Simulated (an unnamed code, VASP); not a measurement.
# Na2MoO4: VASP beside the unnamed code, part 2 of 2

Aim: how closely do two programs agree when they are given the same cell, functional and k mesh? The cell is taken from a series of runs on this material, whose earlier steps may have relaxed, scaled, displaced or heated it; both programs get it as it stands.

VASP 6.6.1 and the unnamed code.

So far: Set-up; VASP: G0W0 gap, LDA.

### Step 3. The unnamed code: G0W0 gap, LDA

Level of this step: the unnamed code beside VASP: G0W0 on Kohn-Sham DFT, plane waves, LDA (unnamed code).

The unnamed code runs on its PAW soft_1 files.

The same cell, functional (in two slightly different forms) and mesh now go to the unnamed code, which takes its cutoff from its data sets.

input.yaml reads:

```yaml
crystal:
  lattice:
    - [0.0, 4.5544396667, 4.5544396667]
    - [4.5544396667, 0.0, 4.5544396667]
    - [4.5544396667, 4.5544396667, 0.0]
  atoms:
    - { symbol: Na, position: [0.625, 0.625, 0.625] }
    - { symbol: Na, position: [0.125, 0.625, 0.625] }
    - { symbol: Na, position: [0.625, 0.625, 0.125] }
    - { symbol: Na, position: [0.625, 0.125, 0.625] }
    - { symbol: Mo, position: [0.0, 0.0, 0.0] }
    - { symbol: Mo, position: [0.25, 0.25, 0.25] }
    - { symbol: O, position: [0.88771, 0.88771, 0.88771] }
    - { symbol: O, position: [0.91313, 0.36229, 0.36229] }
    - { symbol: O, position: [0.88771, 0.88771, 0.33687] }
    - { symbol: O, position: [0.36229, 0.91313, 0.36229] }
    - { symbol: O, position: [0.33687, 0.88771, 0.88771] }
    - { symbol: O, position: [0.36229, 0.36229, 0.36229] }
    - { symbol: O, position: [0.88771, 0.33687, 0.88771] }
    - { symbol: O, position: [0.36229, 0.36229, 0.91313] }
kpoints:
  mp_grid: { grid: [2, 2, 2] }
hamiltonian:
  xc: lda
  pseudopotentials: { kind: paw, paw: { folder: soft_1 }, xc_functional: pbe }
scf:
  occupations: { method: fixed }
gw:
  n_empty_bands: 788
  ecut_chi: 150.0
  qp_bands: [v24, c4]
  screening: { model: contour_deformation }
```

On the command line:

```sh
$ dft run input.yaml --threads 2 --pin off --max-ram 92160MiB --backend cuda --events-out ev --progress --plain --runs-dir out --devices 1 --max-vram 13GiB
```

Numbers of over 12 decimals in the logs are rounded to 6 here.

Output:

```text
GPUs: using 1 of 1 available (devices: 1).
Engine: dft, x86_64-unknown-linux-gnu
Pseudopotentials: kind: paw
Pseudopotential: Na, paw, valence charge 9, recommended cutoff 420 eV (normal), soft_1/Na.paw
Pseudopotential: Mo, paw, valence charge 14, recommended cutoff 420 eV (normal), soft_1/Mo.paw
Pseudopotential: O, paw, valence charge 6, recommended cutoff 420 eV (normal), soft_1/O.paw
Functional definition: SPW92
  exchange = slater_x
  correlation = pw_c
device memory: the entry about to start is reckoned to put 2.9 GiB on a device that reports 43.4 GiB free (of which the cap on the GPU budget leaves the run 13.0 GiB)
GPU FFT provider: cuFFT
GPU libraries: cuBLAS 13.8.2, cuFFT 12.4.0, cuSOLVER 12.3.4
Crystal: 14 atoms, lattice volume = 188.945 Å³
Basis set: ecut = 420 eV, 3695 PW (Γ)
Bands: 70, of which v1, the nominal top of the filled ones, is band 56 counted from 1 (55 counted from 0)
Symmetry: 48 space group operations
Space group: Fd-3m (ITA 227), of the structure as read, at distance tolerance 5.7e-5 Å
k-points: 3 of 8
Non-local potential: Na, projectors of the file, l = 0: 3, l = 1: 2, l = 2: 1
Non-local potential: Mo, projectors of the file, l = 0: 3, l = 1: 2, l = 2: 2, l = 3: 1
Non-local potential: O, projectors of the file, l = 0: 2, l = 1: 2, l = 2: 1
PAW form: soft (Blöchl's): semilocal exchange-correlation on the pseudo side does not see the compensation charge
PAW frozen core: Na, regenerated for the run's functional, and the local potential with it (the file was generated under x = pbe(κ = 0.804, μ = 0.219515), c = pbe(β = 0.066725))
PAW frozen core: Mo, regenerated for the run's functional, and the local potential with it (the file was generated under x = pbe(κ = 0.804, μ = 0.219515), c = pbe(β = 0.066725))
PAW frozen core: O, regenerated for the run's functional, and the local potential with it (the file was generated under x = pbe(κ = 0.804, μ = 0.219515), c = pbe(β = 0.066725))
PAW one-centre angular grid: Na, 110 points (default); XC on 64 Gauss nodes
PAW one-centre angular grid: Mo, 590 points (default); XC on 64 Gauss nodes
PAW one-centre angular grid: O, 110 points (default); XC on 64 Gauss nodes
Initial density: superposition of atomic densities (chi_scale 0.1, normalization cell, long waves kept (reshape's long-wave potential 0.14 eV rms))
Initial wavefunctions: pseudopotential atomic-orbital guess
GPU buffer pool allocated for 91125 grid points (all kernels)
GPU transforms: local potential and band sums: pruned to the plane-wave sphere, on 45×45×45
Functional: x = slater, c = lda
SCF iter   1: F=—  HF=-20015.196688 eV  |F-HF|=—  |Δ(HF+E_count)|=         —  Δρ=1.16e-1  dr2=4.62e1  ethr=3.10e-3  ⟨swp⟩=5.0  Hψ=629  notcnv=0  defer=25
preconditioner: auto → Resta (q_TF=auto, 2.501 Å⁻¹)  ε∞=3.9  [insulator: Δε(μ)=4.988 eV  Ē_g=12.701 eV  n_scr=58 (ndim 8)  ℏωp=21.6 eV  f_vac=0.000  ε∞_Penn≈3.9]
SCF iter   2: F=—  HF=-20004.917937 eV  |F-HF|=—  |Δ(HF+E_count)|=    1.03e1  Δρ=6.45e-2  dr2=6.06e0  ethr=3.10e-3  ⟨swp⟩=3.3  Hψ=451  notcnv=0  defer=28
SCF iter   3: F=—  HF=-20003.558626 eV  |F-HF|=—  |Δ(HF+E_count)|=    1.36e0  Δρ=2.46e-2  dr2=1.98e0  ethr=3.10e-3  ⟨swp⟩=2.0  Hψ=343  notcnv=0  defer=22
SCF iter   4: F=—  HF=-20003.110135 eV  |F-HF|=—  |Δ(HF+E_count)|=   4.48e-1  Δρ=1.17e-2  dr2=4.00e-1  ethr=1.77e-3  ⟨swp⟩=2.0  Hψ=253  notcnv=0  defer=36
SCF iter   5: F=—  HF=-20002.958183 eV  |F-HF|=—  |Δ(HF+E_count)|=   1.52e-1  Δρ=2.76e-3  dr2=3.07e-2  ethr=3.58e-4  ⟨swp⟩=2.0  Hψ=327  notcnv=0  defer=36
SCF iter   6: F=—  HF=-20002.947345 eV  |F-HF|=—  |Δ(HF+E_count)|=   1.08e-2  Δρ=6.54e-4  dr2=1.35e-3  ethr=2.74e-5  ⟨swp⟩=2.3  Hψ=307  notcnv=0  defer=34
SCF iter   7: F=—  HF=-20002.946989 eV  |F-HF|=—  |Δ(HF+E_count)|=   3.56e-4  Δρ=9.38e-5  dr2=1.81e-5  ethr=1.20e-6  ⟨swp⟩=2.0  Hψ=328  notcnv=0  defer=34
SCF iter   8: F=—  HF=-20002.946995 eV  |F-HF|=—  |Δ(HF+E_count)|=   6.73e-6  Δρ=2.87e-5  dr2=2.47e-6  ethr=1.62e-8  ⟨swp⟩=2.7  Hψ=359  notcnv=0  defer=27
SCF iter   9: F=—  HF=-20002.946995 eV  |F-HF|=—  |Δ(HF+E_count)|=   9.49e-8  Δρ=8.19e-6  dr2=2.68e-7  ethr=2.21e-9  ⟨swp⟩=2.3  Hψ=307  notcnv=0  defer=27
SCF iter  10: F=-20002.946995 eV  HF=-20002.946995 eV  |F-HF|=3.78e-9  |Δ(HF+E_count)|=   2.75e-8  Δρ=1.80e-6  dr2=9.30e-9  ethr=8.93e-11  ⟨swp⟩=9.7  Hψ=748  notcnv=0
SCF 1 converged in 10 iterations: F = -20002.946995 eV  dr2 = 9.30e-9
  greatest PAW one-centre occupation: 0.999 electrons in one spin orbital (limit 2), on the Na atom at site 0 (counted from 0), in its partial waves of l = 0
device memory: the entry about to start is reckoned to put 3.6 GiB on a device that reports 43.3 GiB free (of which the cap on the GPU budget leaves the run 13.0 GiB)
NSCF: frozen V_eff on 3 k-points
[...]
k-point 2: bands = [... 52 lower, 3.4372, 3.4372, 3.6658, 3.6658, 8.2732, 8.2732, 8.5762, 8.5762, ... 10 higher]
--- G₀W₀: contour deformation, 6 samples at zero and on the imaginary axis and 2 off it, 8 q-points, 788 empty bands' worth ---
  eigenvalues of the whole cell's RPA ε∞ on this k-mesh (on a slab, of 1 + 4πα/V) = 2.8456, 2.8456, 2.8456; static W/v taken at q = 0 is 0.351419
  bands read: the sum over 844 bands ends inside a degenerate multiplet in 1 slot, whose members it reads at an even weight; the widest, k=0: bands 844 to 846 (counted from 1) at 1/3 each
    ik  band        ε_KS         Σx   Σc(E_QP)       V_xc       Z   E_QP_lin       E_QP  E_QP is
     0    33      0.1479   -23.3493     4.6510   -17.8607  0.6724    -0.7596    -0.6897  root
     0    34      0.1479   -23.3493     4.6510   -17.8607  0.6724    -0.7596    -0.6897  root
     0    35      0.3121   -24.4244     4.4151   -19.1363  0.7026    -0.6020    -0.5609  root
     0    36      0.3121   -24.4244     4.4151   -19.1363  0.7026    -0.6020    -0.5609  root
     0    37      0.3121   -24.4244     4.4151   -19.1363  0.7026    -0.6020    -0.5609  root
     0    38      0.8411   -26.2600     4.2901   -21.0743  0.7277    -0.0752    -0.0545  root
     0    39      0.8411   -26.2600     4.2901   -21.0743  0.7277    -0.0752    -0.0545  root
     0    40      0.8411   -26.2600     4.2901   -21.0743  0.7277    -0.0752    -0.0545  root
     0    41      1.2521   -24.0214     4.2526   -18.7357  0.7434     0.1974     0.2191  root
     0    42      1.4400   -24.4794     3.8618   -19.7442  0.7233     0.5456     0.5667  root
     0    43      1.4400   -24.4794     3.8618   -19.7442  0.7233     0.5456     0.5667  root
     0    44      1.6679   -25.0037     4.2974   -19.6812  0.7463     0.6237     0.6427  root
     0    45      1.9856   -24.1758     4.2398   -18.8812  0.7437     0.9087     0.9307  root
     0    46      1.9856   -24.1758     4.2398   -18.8812  0.7437     0.9087     0.9307  root
     0    47      1.9856   -24.1758     4.2398   -18.8812  0.7437     0.9087     0.9307  root
     0    48      3.3156   -24.9333     4.2039   -19.7397  0.7421     2.3099     2.3261  root
     0    49      3.3156   -24.9333     4.2039   -19.7397  0.7421     2.3099     2.3261  root
     0    50      3.3156   -24.9333     4.2039   -19.7397  0.7421     2.3099     2.3261  root
     0    51      3.6687   -25.6423     4.0933   -20.6360  0.7476     2.7433     2.7558  root
     0    52      3.6687   -25.6423     4.0933   -20.6360  0.7476     2.7433     2.7558  root
     0    53      3.6687   -25.6423     4.0933   -20.6360  0.7476     2.7433     2.7558  root
     0    54      3.7409   -25.4108     4.1322   -20.3453  0.7441     2.7945     2.8076  root
     0    55      3.7409   -25.4108     4.1322   -20.3453  0.7441     2.7945     2.8076  root
     0    56      3.7409   -25.4108     4.1322   -20.3453  0.7441     2.7945     2.8076  root
[...]
2    53      3.4372   -25.0369     4.1110   -19.9694  0.7436     2.4663     2.4809  root
     2    54      3.4372   -25.0369     4.1110   -19.9694  0.7436     2.4663     2.4809  root
     2    55      3.6658   -25.5009     4.1055   -20.4689  0.7460     2.7265     2.7395  root
     2    56      3.6658   -25.5009     4.1055   -20.4689  0.7460     2.7265     2.7395  root
     2    57      8.2732   -15.6083    -4.1203   -21.5967  0.7873    10.1795    10.1412  root
     2    58      8.2732   -15.6083    -4.1203   -21.5967  0.7873    10.1795    10.1412  root
     2    59      8.5762   -16.6660    -4.1216   -22.7212  0.7777    10.5542    10.5097  root
     2    60      8.5762   -16.6660    -4.1216   -22.7212  0.7777    10.5542    10.5097  root
```

Run time: 21 s. Hardware: 1 × NVIDIA H100 80GB HBM3 (shared by up to 6 runs) with 2 threads of AMD EPYC 7R13 (Zen 3), shared host; peak memory 1.6 GiB.

### Step 4. Differences

Known differences besides the potentials themselves: the two LDA forms differ slightly; fixed occupations in the unnamed code, narrow Gaussian smearing in VASP; the cutoff is 420 eV in the unnamed code and 440 eV in VASP; VASP's log shows a relativistic correction to its local exchange, the unnamed code's none; the unnamed code integrates over frequency by contour deformation, VASP on a grid of NOMEGA points; the unnamed code's G0W0 levels solve the quasiparticle equation, VASP's are linearised. Total energies have different zeros and are not compared.

Compared:

```csv
quantity,unnamed code,VASP,difference
G0W0 gap on the mesh (eV),7.29,7.29,0.00
Kohn-Sham gap under it (eV),4.47,4.46,+0.01
```

### Step 5. Outcome

| Property | Result |
| --- | --- |
| difference in G0W0 gap on the mesh (G0W0 gap, LDA) | 9.6e-4 eV |

**Reading.** The difference in G0W0 gap on the mesh is 9.6e-4 eV (G0W0 gap, LDA). How closely two codes agree says nothing of how well the functional describes the real material.

### A fault in the set-up: too few frequencies

The main run discussed here is shown in an earlier part, not in this one.

The frequency grid of VASP's G0W0 run drew no warning, which doesn't mean that it is fine enough. NOMEGA = 64 has to cover frequencies up to 224 eV, and near 10 eV its points are 1.42 eV apart. A coarse grid also brings a wide broadening, because the default CSHIFT goes as OMEGAMAX/NOMEGA, and that shifts the quasiparticle levels.

The rerun takes more frequencies, sets the end of the grid's dense part (OMEGAMAX), and fixes CSHIFT so that grid and broadening can be tested one at a time. After a fresh ground state and empty bands, the GW step runs with these changes:

```diff
-NBANDS = 844
+NBANDS = 846
-NOMEGA = 64
+NOMEGA = 768
+MAXMEM = 1400
+OMEGAMAX = 30
+CSHIFT = 0.2
```

MAXMEM only caps each rank's memory. NBANDS is rounded up to a multiple of the ranks. Started by `mpirun -np 18 vasp_std`, it gives these band edges in OUTCAR:

```text
 k-point   1 :       0.0000    0.0000    0.0000
  band No.  KS-energies  QP-energies   sigma(KS)   V_xc(KS)     V^pw_x(r,r')   Z            occupation Imag(sigma)
    ...
     56       0.2988      -0.5950     -20.4902     -19.2844     -24.3497       0.7412       2.0000       0.0306
     57       4.7545       6.6441     -16.4076     -18.8234     -12.7215       0.7822       0.0000      -0.0494
```

One finer run alone wouldn't show convergence, so it is part of a series:

| run | NOMEGA | OMEGAMAX (eV) | CSHIFT (eV) | spacing near 10 eV (eV) | gap (eV) |
| --- | --- | --- | --- | --- | --- |
| first run | 64 | default | default | 1.42 | 7.288 |
| the same again | 64 | default | default | 1.42 | 7.288 |
| test | 192 | 30 | 0.4 | 0.30 | 7.264 |
| test | 192 | 30 | 0.2 | 0.30 | 7.273 |
| test | 384 | 30 | 0.2 | 0.15 | 7.243 |
| rerun | 768 | 30 | 0.2 | 0.08 | 7.239 |

Doubling the grid from 384 to 768 points moves the gap by 4 meV. Halving the broadening from 0.4 to 0.2 eV moves it by 8 meV. The rerun is thus converged in the frequency integration to about 0.02 eV. Differences are taken before rounding. The first run was on 1 × NVIDIA H100 80GB HBM3 (shared with other runs) with 1 MPI rank × 3 threads of AMD EPYC 7R13 (Zen 3), shared host. The new runs used another build of VASP 6.6.1, on 18 MPI ranks of AMD EPYC (Zen 4) in a virtual machine, shared host.

The quasiparticle gap on this mesh is 7.24 eV, not 7.29 eV: the first grid put it 0.05 eV too high. The GW correction to the starting gap is +2.78 eV in place of +2.83 eV. Any other number that rests on VASP's first quasiparticle levels is still that of the coarse grid. The reruns keep the bands, response cutoff and k mesh of the first, so they say nothing about convergence in those.

Beside the unnamed code, whose run is unchanged:

| quantity (eV) | unnamed code | VASP, first | VASP, rerun | difference, first | difference, rerun |
| --- | --- | --- | --- | --- | --- |
| G0W0 gap | 7.29 | 7.29 | 7.24 | 0.00 | +0.05 |

The two programs' G0W0 gaps were 0.00 eV apart, and now are 0.05 eV apart. The error from VASP's frequency grid had made them look closer than they are.

[Lines on the potential files, build, host, timing and source positions are cut from VASP's logs without a mark.]

[Logs are printed without paths, hosts, clocks, repeated set-up lines and the standing remarks that a program may print on its own settings, such as how far it seeks lower states.]

[Hosts, paths, dates, database ids (printed as entryN), source tags and the programs' standing remarks are cut or masked in the printed files.]
